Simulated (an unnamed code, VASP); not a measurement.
# SnSeS: VASP beside the unnamed code

One calculation is typed for both programs; each brings its own data sets. How far apart do they land? Of the first pair: The structure shown is the start of the unnamed-code relaxation below; VASP solves that cell, so the two are compared at the walk's first step.

Main program and level: unnamed code; plane waves, with VASP 6.6.1 beside it; PBEsol.

## 1. The structure

The cell holds 3 atoms: 1 Sn, 1 S and 1 Se. Its edges and angles: a = 3.800 Å, b = 3.800 Å, c = 30.000 Å, α = 90.0°, β = 90.0°, γ = 120.0°. Vacuum lies along c. The height across the vacuum is the one that the program set for its solve, not the one typed.

## 2. The unnamed code: relaxation, PBEsol

The unnamed code runs on its PAW soft_1 files.

The two programs are compared at the cell with which this relaxation starts, whose forces are those of its first step.

input.yaml

```yaml
crystal:
  lattice:
    - [3.8, 0.0, 0.0]
    - [-1.9, 3.2909, 0.0]
    - [0.0, 0.0, 20.0]
  atoms:
    - { symbol: Sn, position: [0.0, 0.0, 0.5] }
    - { symbol: S, position: [0.333333, 0.666667, 0.575] }
    - { symbol: Se, position: [0.666667, 0.333333, 0.42] }
  periodic: [true, true, false]
kpoints:
  mp_grid: { grid: [6, 6, 1] }
hamiltonian:
  xc: pbesol
  pseudopotentials: { kind: paw, paw: { folder: soft_1 }, xc_functional: pbe }
scf:
  occupations: { method: gaussian, width: 0.1 }
output:
  forces: true
  stress: true
  eigenvalues: true
relax:
  adjacent_minimum: "off"
  f_tol: 0.05
  max_steps: 80
  cell: { stress_2d_tol: 0.02 }
```

The run is started by

```console
> dft run input.yaml --threads 8 --pin off --max-ram 16384MiB --backend cpu --events-out ev --progress --plain --runs-dir out
```

Some long numbers in the logs are rounded to 6 decimals here.

The program printed:

```text
Warning: crystal.periodic: the lattice vector that does not repeat stood 0.000° off the slab's normal, 20.000 Å along it as the deck builds it. The run solves the slab on a vector along the normal, 30.000 Å long, with every atom where it was (on the deck's vector they left 16.90 Å outside them, and the widest stretch free of ions among them is 1.60 Å). A fractional position that the run reports is one of the run's ce [...]
Warning: the atoms were moved onto the symmetric positions of the space group found under crystal.symmetry.tolerance 1.0e-5 (fractional; no operation is sought that the atoms, as they stand in a round, miss by more than twice it, and no atom is moved by as much as it), and the run uses the moved positions. Before a round's move an operation carried an atom to 3.80e-6 Å from where it should land, the largest such dist [...]
The last accepted step is kept in <dir> (removed where the run ends without a failure and the disk answers)
[...]
preconditioner: auto → none  [insulator: Δε(μ)=0.926 eV  Ē_g=9.564 eV  σ=0.100 eV  W_gap=1.00  n_scr=16 (ndim 8)  ℏωp=7.8 eV  f_vac=0.774  D(μ)=0.00/eV (n_scr^D=0)  ε∞_Penn≈1.7]
SCF iter   2: F=—  HF=-12260.013535 eV  |F-HF|=—  |Δ(HF+E_count)|=   7.40e-4  Δρ=4.48e-4  dr2=8.03e-3  ethr=2.23e-6  ⟨swp⟩=3.4  Hψ=278  notcnv=0  recentre
SCF iter   3: F=—  HF=-12260.012696 eV  |F-HF|=—  |Δ(HF+E_count)|=   8.39e-4  Δρ=1.14e-4  dr2=1.28e-4  ethr=2.23e-6  ⟨swp⟩=3.7  Hψ=277  notcnv=0
SCF iter   4: F=—  HF=-12260.012715 eV  |F-HF|=—  |Δ(HF+E_count)|=   1.88e-5  Δρ=3.49e-5  dr2=2.64e-6  ethr=3.55e-7  ⟨swp⟩=2.6  Hψ=235  notcnv=0
SCF iter   5: F=—  HF=-12260.012715 eV  |F-HF|=—  |Δ(HF+E_count)|=   3.19e-7  Δρ=1.09e-5  dr2=6.07e-7  ethr=7.33e-9  ⟨swp⟩=3.4  Hψ=340  notcnv=0
SCF iter   6: F=-12260.012715 eV  HF=-12260.012715 eV  |F-HF|=1.56e-8  |Δ(HF+E_count)|=   1.92e-8  Δρ=4.27e-6  dr2=5.34e-8  ethr=8.33e-10  ⟨swp⟩=12.1  Hψ=895  notcnv=0
SCF 4 converged in 6 iterations: F = -12260.012715 eV  dr2 = 5.34e-8
relax step   4: F+E_penalty+E_count = -12260.01271535 eV  Δ(F+E_penalty+E_count) = -1.216e-3 eV  max|allowed force component| = 4.378e-2 eV/Å  Δτ_max = 0.0065 Å  P = +0.041 N/m  Ω = 361.104 Å³  energy of the carried Pulay correction = +2.339e-4 eV  fix = [c, alpha, beta]  reactions: c +0.000 N/m  (6 SCF iters, dr2 threshold 3.00e-7 eV, accepted)
[...]
relax step   5: F+E_penalty+E_count = -12260.01281783 eV  Δ(F+E_penalty+E_count) = -1.025e-4 eV  max|allowed force component| = 7.237e-3 eV/Å  Δτ_max = 0.0040 Å  P = +0.012 N/m  Ω = 360.898 Å³  energy of the carried Pulay correction = +2.374e-4 eV  fix = [c, alpha, beta]  reactions: c +0.000 N/m  (8 SCF iters, dr2 threshold 2.43e-9 eV, accepted)
[...]
relax step   6: F+E_penalty+E_count = -12260.01258735 eV  Δ(F+E_penalty+E_count) = +2.305e-4 eV  max|allowed force component| = 7.246e-3 eV/Å  Δτ_max = 0.0000 Å  P = +0.012 N/m  Ω = 360.898 Å³  fix = [c, alpha, beta]  reactions: c +0.000 N/m  stress off target by 1.17e-2 N/m on what of the cell is left free  SCF on the basis re-selected at this cell (its energy is not comparable with the rows above)  (8 SCF iters)
basis re-selected at this cell: Δ(F+E_penalty+E_count) = +2.305e-4 eV, ΔP = -0.000 N/m vs the last step (what re-selecting the basis moved, of the pressure what is left beyond the Pulay correction that the steps carried, after the strain that the cell walked since its last selection, with what the two solves' SCF thresholds leave and, on support functions, any second-order correction that the steps lacked; it is no measure of the basis error at this ecutwfc). The dense FFT grid was sized anew with the basis: this SCF ran on 25×25×216 points, the steps before it on 27×27×216, so part of this shift can come from that change (see relax.cell in the input reference). [rest of the remark cut]
SCF converged after 8 iterations
Free energy (F): -12260.012587 eV
Harris-Foulkes:  -12260.012587 eV  (|F-HF|=3.46e-11)
Internal energy: -12260.012587 eV  (E = F + TS)
E sigma→0 (E₀):  -12260.012587 eV
Fermi energy:    -5.711794 eV
--- Per-component energies (eV) ---
  E_band       = -980.777230
  E_kinetic    = 384.741312
  E_local      = -63173.389118  (includes V_loc(G=0)·N_el)
  E_nonlocal   = -170.981407
  E_hartree    = 31378.353626
  E_xc         = -296.240399
  E_vxc        = -252.071430  (∫ρ·V_xc dr)
  E_paw        = -6976.775983  (= ΣΔE_a)
  E_vpaw       = -525.783688  (= ΣTr[D̂ρ^β])
  E_aug_tail   = -0.000087  (compensation charges beyond the density's cutoff)
  E_ewald      = 26592.924228
  E_core_change = 1.355241  (= ΣΔE_core)
  E_smearing   = -0.000000  (= −TS)
  E_closure    = 0.000000  (closes the sum)
  Σ components = -12260.012587   (vs F -12260.012587, Δ=0.00e0)
--- Forces (eV/Å), atoms counted from 1 ---
  atom   1  Sn    -0.00000000    -0.00000000    -0.00724600
  atom   2  S      0.00000000     0.00000000     0.00103224
  atom   3  Se     0.00000000    -0.00000000     0.00621367
  max |Σ_I F_I| component: 9.36e-8 eV/Å
--- 2D stress c σ (N/m, compression-positive) ---
        0.011716       0.000000       0.000000
        0.000000       0.011716       0.000000
        0.000000       0.000000       0.000000
  P = ½ c Tr σ = 0.0117 N/m
--- Band table (eV; the first three rows and the last of 7) ---
  k-point 0: bands = ["-52.8085", "-52.8085", "-52.7897", "-52.7897", "-52.7818", "-27.2759", "-27.2759", "-27.2355", "-27.2159", "-27.2159", "-19.9553", "-18.3610", "-11.6912", "-7.4018", "-7.1080", "-7.1080", "-6.1660", "-6.1660", "-4.4009", "-2.9339", "-1.3670", "-1.3670"]
  k-point 1: bands = ["-52.8085", "-52.8083", "-52.7898", "-52.7898", "-52.7817", "-27.2902", "-27.2636", "-27.2282", "-27.2217", "-27.2144", "-19.6651", "-18.1583", "-11.7962", "-8.6267", "-7.6390", "-7.5016", "-7.2395", "-6.2406", "-3.7847", "-2.1444", "-1.0647", "-0.7813"]
  k-point 2: bands = ["-52.8085", "-52.8079", "-52.7899", "-52.7898", "-52.7815", "-27.3237", "-27.2494", "-27.2411", "-27.2008", "-27.2007", "-18.8878", "-17.7642", "-12.6133", "-10.2199", "-8.5713", "-8.3936", "-7.0248", "-6.4882", "-4.7180", "-1.8709", "-0.6111", "-0.1930"]
  k-point 6: bands = ["-52.8080", "-52.8080", "-52.7899", "-52.7899", "-52.7814", "-27.2963", "-27.2932", "-27.2163", "-27.2156", "-27.1939", "-17.7912", "-17.7131", "-13.4927", "-10.1991", "-9.9535", "-9.6682", "-7.2250", "-7.0699", "-4.1342", "-0.7488", "-0.6402", "0.6358"]
--- Relaxed structure (5 steps of the walk, 4 accepted, 1 SCFs on fresh bases) ---
  F+E_penalty+E_count = -12260.01258735 eV   max|allowed force component| = 7.246e-3 eV/Å   (the final SCF, on the basis selected at the relaxed cell)
  cell:  # Å, volume = 360.8980 Å³
    - [3.727059, 0.0, 0]
    - [-1.863530, 3.227728, 0]
    - [0, 0, 30.0]
  atoms:
    - { symbol: Sn, position: [6.000067814687168e-19, 0, 0.333926] }
    - { symbol: S, position: [0.333333, 0.666667, 0.382323] }
    - { symbol: Se, position: [0.666667, 0.333333, 0.280418] }
```

It took 6.2 s on 8 threads of Arm Neoverse V2, shared host; peak memory 0.76 GiB.

In the SCF lines HF is the Harris–Foulkes energy and dr2 the Hartree energy of the density residual, in eV; the loop may stop once dr2 is under the threshold and the program's other checks hold. Hψ counts applications of the Hamiltonian.

## 3. VASP: single point, PBEsol, start cell, pair 1

The same cell, functional, mesh and smearing now go to VASP, with its own data sets.

Lines of VASP's logs that name or quote its potential files are left out.

INCAR

```
SYSTEM = SnSeS
PREC = Accurate
ENCUT = 400
EDIFF = 1E-06
NELM = 120
ISMEAR = 0
SIGMA = 0.1
LREAL = .FALSE.
ALGO = Normal
GGA = PS
NBANDS = 19
LORBIT = 11
LWAVE = .FALSE.
LCHARG = .FALSE.
ISIF = 2
LDIPOL = .TRUE.
IDIPOL = 3
DIPOL = 0.5 0.5 0.332
LVHAR = .TRUE.
LASPH = .TRUE.
GGA_COMPAT = .FALSE.
EFERMI = MIDGAP
NELMDL = -8
KPAR = 2
```

POSCAR

```
SnSeS
1.0
    3.8000020000      0.0000000000      0.0000000000
   -1.9000010000      3.2908980000      0.0000000000
    0.0000000000      0.0000000000     30.0000000000
Sn S Se
1 1 1
Direct
    0.0000000000      0.0000000000      0.3333333333
    0.3333333333      0.6666666667      0.3833333333
    0.6666666667      0.3333333333      0.2800000000
```

KPOINTS

```
Automatic mesh
0
Gamma
6 6 1
0 0 0
```

Potentials, in the order of the species: Sn_d, S and Se (PBE family, release 64).

The run is started by

```console
> mpirun -np 2 vasp_std
```

The program printed:

```text
[banner, memory and clock lines left out]
running    2 mpi-ranks, on    1 nodes
 distrk:  each k-point on    1 cores,    2 groups
 distr:  one band on    1 cores,    1 groups

 POSCAR found type information on POSCAR SnS Se
 POSCAR found :  3 types and       3 ions
|                                                                             |
|               ----> ADVICE to this user running VASP <----                  |
|                                                                             |
|     You enforced a specific xc type in the INCAR file but a different       |
|     [... a line on the potential file left out ...]
|     I HOPE YOU KNOW WHAT YOU ARE DOING!                                     |
|                                                                             |

 LDA part: xc-table for (Slater+PW92), standard interpolation
 POSCAR, INCAR and KPOINTS ok, starting setup
 FFT: planning ... GRIDC
 FFT: planning ... GRID_SOFT
 FFT: planning ... GRID
 WAVECAR not read
 entering main loop
       N       E                     dE             d eps       ncg     rms          rms(c)
DAV:   1     0.166895371266E+03    0.16690E+03   -0.93759E+03   322   0.835E+02
DAV:   2     0.704204070809E+01   -0.15985E+03   -0.15577E+03   347   0.212E+02
DAV:   3    -0.131720218306E+02   -0.20214E+02   -0.20135E+02   329   0.866E+01
DAV:   4    -0.138611675729E+02   -0.68915E+00   -0.68744E+00   371   0.193E+01
DAV:   5    -0.138735043603E+02   -0.12337E-01   -0.12336E-01   416   0.259E+00
DAV:   6    -0.138735780035E+02   -0.73643E-04   -0.73643E-04   390   0.188E-01
DAV:   7    -0.138735807525E+02   -0.27490E-05   -0.27491E-05   419   0.294E-02
DAV:   8    -0.138735807817E+02   -0.29208E-07   -0.29151E-07   304   0.352E-03    0.608E+00
DAV:   9    -0.135144769749E+02    0.35910E+00   -0.90988E-01   414   0.959E+00    0.421E+00
DAV:  10    -0.134913250916E+02    0.23152E-01   -0.34086E-01   316   0.393E+00    0.811E-01
DAV:  11    -0.134846768381E+02    0.66483E-02   -0.64475E-02   344   0.199E+00    0.337E-01
DAV:  12    -0.134843762433E+02    0.30059E-03   -0.58382E-03   322   0.524E-01    0.185E-01
DAV:  13    -0.134844022758E+02   -0.26032E-04   -0.10313E-03   342   0.196E-01    0.821E-02
DAV:  14    -0.134844075222E+02   -0.52464E-05   -0.11634E-04   377   0.686E-02    0.405E-02
[...]
DAV:  18    -0.134844952877E+02   -0.35683E-04   -0.38769E-06   266   0.806E-03    0.787E-03
DAV:  19    -0.134845300604E+02   -0.34773E-04   -0.14879E-06   249   0.460E-03    0.209E-03
DAV:  20    -0.134845536069E+02   -0.23547E-04   -0.12949E-06   271   0.320E-03    0.184E-03
DAV:  21    -0.134845645372E+02   -0.10930E-04   -0.22875E-07   290   0.217E-03    0.104E-03
DAV:  22    -0.134845699945E+02   -0.54573E-05   -0.88079E-08   283   0.108E-03    0.822E-04
DAV:  23    -0.134845718446E+02   -0.18501E-05   -0.49284E-08   291   0.121E-03    0.250E-04
DAV:  24    -0.134845730373E+02   -0.11928E-05   -0.13058E-08   248   0.442E-04    0.390E-04
DAV:  25    -0.134845736348E+02   -0.59748E-06   -0.49160E-09   243   0.335E-04
   1 F= -.13484574E+02 E0= -.13484574E+02  d E =-.659440E-12
```

From OUTCAR (step 3):

```text
ion  position               nearest neighbor table
   1  0.000  0.000  0.333-   2 2.66   2 2.66   2 2.66   3 2.72   3 2.72   3 2.72
   2  0.333  0.667  0.383-   1 2.66   1 2.66   1 2.66
   3  0.667  0.333  0.280-   1 2.72   1 2.72   1 2.72

  LATTYP: Found a hexagonal cell.
 ALAT       =     3.8000020000
 C/A-ratio  =     7.8947326870

 Subroutine GETGRP returns: Found  6 space group operations
 (whereof  6 operations were pure point group operations)

The static configuration has the point symmetry C_3v.

 Found      7 irreducible k-points:

   k-points           NKPTS =      7   k-points in BZ     NKDIM =      7   number of bands    NBANDS=     19

   dimension x,y,z NGX =    28 NGY =   28 NGZ =  196
   dimension x,y,z NGXF=    56 NGYF=   56 NGZF=  392

   ENCUT  =  400.0 eV  29.40 Ry    5.42 a.u.   6.20  6.20 48.92*2*pi/ulx,y,z

   NELECT =      26.0000    total number of electrons

 k-points in reciprocal lattice and weights: Automatic mesh
   0.00000000  0.00000000  0.00000000       0.028
   0.16666667  0.00000000  0.00000000       0.167
   0.33333333  0.00000000  0.00000000       0.167
   0.50000000  0.00000000  0.00000000       0.083
   0.16666667  0.16666667  0.00000000       0.167
   0.33333333  0.16666667  0.00000000       0.333
   0.33333333  0.33333333  0.00000000       0.056

 dipolmoment           0.000000      0.000000      0.029860 electrons x Angstroem

 average (electrostatic) potential at core
       1-110.6207       2 -94.8227       3 -61.3702

 E-fermi :  -3.8220

 k-point     1 :       0.0000    0.0000    0.0000
  band No.  band energies     occupation
    ...
      9      -5.2815      2.00000
     10      -4.9707      2.00000
     11      -4.9707      2.00000
     12      -4.3055      2.00000
     13      -4.3055      2.00000
     14      -2.6283      0.00000
     15      -1.0890      0.00000
     16       0.5017      0.00000
     17       0.5017      0.00000
     18       1.5253      0.00000
    ...

 k-point     2 :       0.1667    0.0000    0.0000
  band No.  band energies     occupation
    ...
      9      -6.4390      2.00000
     10      -5.5077      2.00000
     11      -5.4743      2.00000
     12      -5.1441      2.00000
     13      -4.3239      2.00000
     14      -2.0220      0.00000
     15      -0.2826      0.00000
     16       0.7551      0.00000
     17       1.0341      0.00000
     18       1.8997      0.00000
    ...

 k-point     3 :       0.3333    0.0000    0.0000
  band No.  band energies     occupation
    ...
      9      -7.9800      2.00000
     10      -6.4180      2.00000
     11      -6.2322      2.00000
     12      -4.9547      2.00000
     13      -4.5257      2.00000
     14      -2.8395      0.00000
     15       0.0159      0.00000
     16       1.3618      0.00000
     17       1.5948      0.00000
     18       2.2171      0.00000
    ...

  Total       -1.7068528     -1.7068526     -1.3152607     -0.0000000      0.0000000     -0.0000000
  in kB       -7.2893224     -7.2893212     -5.6169808     -0.0000000      0.0000000     -0.0000000
  external PRESSURE =      -6.7318748 kB  Pullay stress =       0.0000000 kB

  energy-cutoff  :      400.00
  volume of cell :      375.16
      direct lattice vectors                 reciprocal lattice vectors
     3.800002000  0.000000000  0.000000000     0.263157756  0.151934214  0.000000000
    -1.900001000  3.290898000  0.000000000     0.000000000  0.303868427  0.000000000
     0.000000000  0.000000000 30.000000000     0.000000000  0.000000000  0.033333333

 POSITION                                       TOTAL-FORCE (eV/Angst)
 -----------------------------------------------------------------------------------
      0.00000      0.00000     10.00000         0.000000      0.000000      0.415689
     -0.00000      2.19393     11.50000        -0.000000      0.000000     -0.630121
      1.90000      1.09697      8.40000         0.000000      0.000000      0.214431
 -----------------------------------------------------------------------------------
    total drift:                                0.000000      0.000001      0.002105

  FREE ENERGIE OF THE ION-ELECTRON SYSTEM (eV)
  ---------------------------------------------------
  free  energy   TOTEN  =       -13.4845736348 eV

  energy  without entropy=      -13.4845736348  energy(sigma->0) =      -13.48457363

 vacuum level on the upper side and lower side of the slab         2.268         1.836

 total charge
# of ion       s       p       d       tot
------------------------------------------
    1        1.043   0.988  10.100  12.132
    2        1.361   2.272   0.000   3.633
    3        1.484   2.303   0.025   3.812
--------------------------------------------------
tot          3.888   5.564  10.125  19.577

[... 3 further parts left out ...]
```

The gap is read on the k-mesh alone, so it is an upper bound where the band edges lie off the mesh. The PAW data sets were made with PBE, which is usual practice but a small mismatch for other functionals.

## 4. Comparison

Known differences besides the potentials themselves: the unnamed code cuts the interaction across the vacuum, VASP repeats the sheet with a dipole correction (LDIPOL); the data sets hold 36 valence electrons in the unnamed code (on its PAW soft_1 files) and 26 in VASP; the unnamed code makes its cores anew for this functional, VASP keeps those of its PBE data sets; the unnamed code takes its cutoff from its data sets, VASP runs at 400 eV. Total energies have different zeros and are not compared.

Forces (eV/Å; atoms numbered as in POSCAR):

| atom | unnamed code x, y, z | VASP x, y, z |
| --- | --- | --- |
| Sn1 | 0.000, 0.000, 0.401 | 0.000, 0.000, 0.416 |
| S2 | 0.000, 0.000, -0.634 | 0.000, 0.000, -0.630 |
| Se3 | 0.000, 0.000, 0.233 | 0.000, 0.000, 0.214 |

The forces differ by 8.2 meV/Å r.m.s., which is 3.1 % of the r.m.s. force of 0.262 eV/Å (both taken over all components). Where the cell holds vacuum, a pressure given here is an average over it and none of the material.

## 5. The unnamed code: relaxation, PBEsol

This run makes the geometry at which the two programs are then compared.

The structure compared here is the end of the unnamed-code relaxation.

This is the run of step 2 again, met here at its other cell.

## 6. VASP: single point, PBEsol, relaxed cell, pair 2

The same cell, functional, mesh and smearing now go to VASP, with its own data sets.

INCAR is that of step 3.

POSCAR

```
SnSeS
1.0
    3.7270591554      0.0000000000      0.0000000000
   -1.8635295777      3.2277279100      0.0000000000
    0.0000000000      0.0000000000     30.0000000000
Sn S Se
1 1 1
Direct
    0.0000000000      0.0000000000      0.3339261756
    0.3333333333      0.6666666667      0.3823228279
    0.6666666667      0.3333333333      0.2804176633
```

KPOINTS is that of step 3.

The run is started by

```console
> mpirun -np 2 vasp_std
```

The program printed:

```text
[banner, memory and clock lines left out]
running    2 mpi-ranks, on    1 nodes
[...]
[... a notice as in an earlier step ...]

 LDA part: xc-table for (Slater+PW92), standard interpolation
 POSCAR, INCAR and KPOINTS ok, starting setup
[...]
entering main loop
       N       E                     dE             d eps       ncg     rms          rms(c)
DAV:   1     0.166425733678E+03    0.16643E+03   -0.94812E+03   322   0.848E+02
DAV:   2     0.702018633480E+01   -0.15941E+03   -0.15590E+03   364   0.214E+02
DAV:   3    -0.132516295996E+02   -0.20272E+02   -0.20137E+02   331   0.863E+01
DAV:   4    -0.139100925694E+02   -0.65846E+00   -0.65773E+00   369   0.189E+01
[...]
DAV:  22    -0.135322280367E+02   -0.63233E-05   -0.16721E-07   285   0.131E-03    0.114E-03
DAV:  23    -0.135322311642E+02   -0.31274E-05   -0.69473E-08   283   0.181E-03    0.291E-04
DAV:  24    -0.135322320606E+02   -0.89638E-06   -0.97805E-09   251   0.538E-04
   1 F= -.13532232E+02 E0= -.13532232E+02  d E =-.812830E-11
```

Parts of OUTCAR (step 6):

```text
  Total        0.0167723      0.0167723      0.0083765      0.0000000      0.0000000      0.0000000
  in kB        0.0744595      0.0744595      0.0371867      0.0000000      0.0000000      0.0000000
  external PRESSURE =       0.0620352 kB  Pullay stress =       0.0000000 kB

 POSITION                                       TOTAL-FORCE (eV/Angst)
 -----------------------------------------------------------------------------------
      0.00000      0.00000     10.01779         0.000000      0.000000      0.005886
     -0.00000      2.15182     11.46968         0.000000      0.000000      0.008667
      1.86353      1.07591      8.41253        -0.000000      0.000000     -0.014554
 -----------------------------------------------------------------------------------
    total drift:                               -0.000000     -0.000000      0.000375

  FREE ENERGIE OF THE ION-ELECTRON SYSTEM (eV)
  ---------------------------------------------------
  free  energy   TOTEN  =       -13.5322320606 eV

  energy  without entropy=      -13.5322320605  energy(sigma->0) =      -13.53223206

[... 1 part as in an earlier step ...]

[... 2 further parts left out ...]
[key lines of the parts left out:]
E-fermi :  -3.5766
```

The run ends at a pressure of 0.01 GPa, with forces up to 0.015 eV/Å.

[end of part 1 of 2]

[Lines on the potential files, build, host, timing and source positions are cut from VASP's logs without a mark.]

[Logs are printed without paths, hosts, clocks, repeated set-up lines and the standing remarks that a program may print on its own settings, such as how far it seeks lower states.]

[Hosts, paths, dates, database ids (printed as entryN), source tags and the programs' standing remarks are cut or masked in the printed files.]

[VASP runs that did not converge can be left out without a line of their own.]
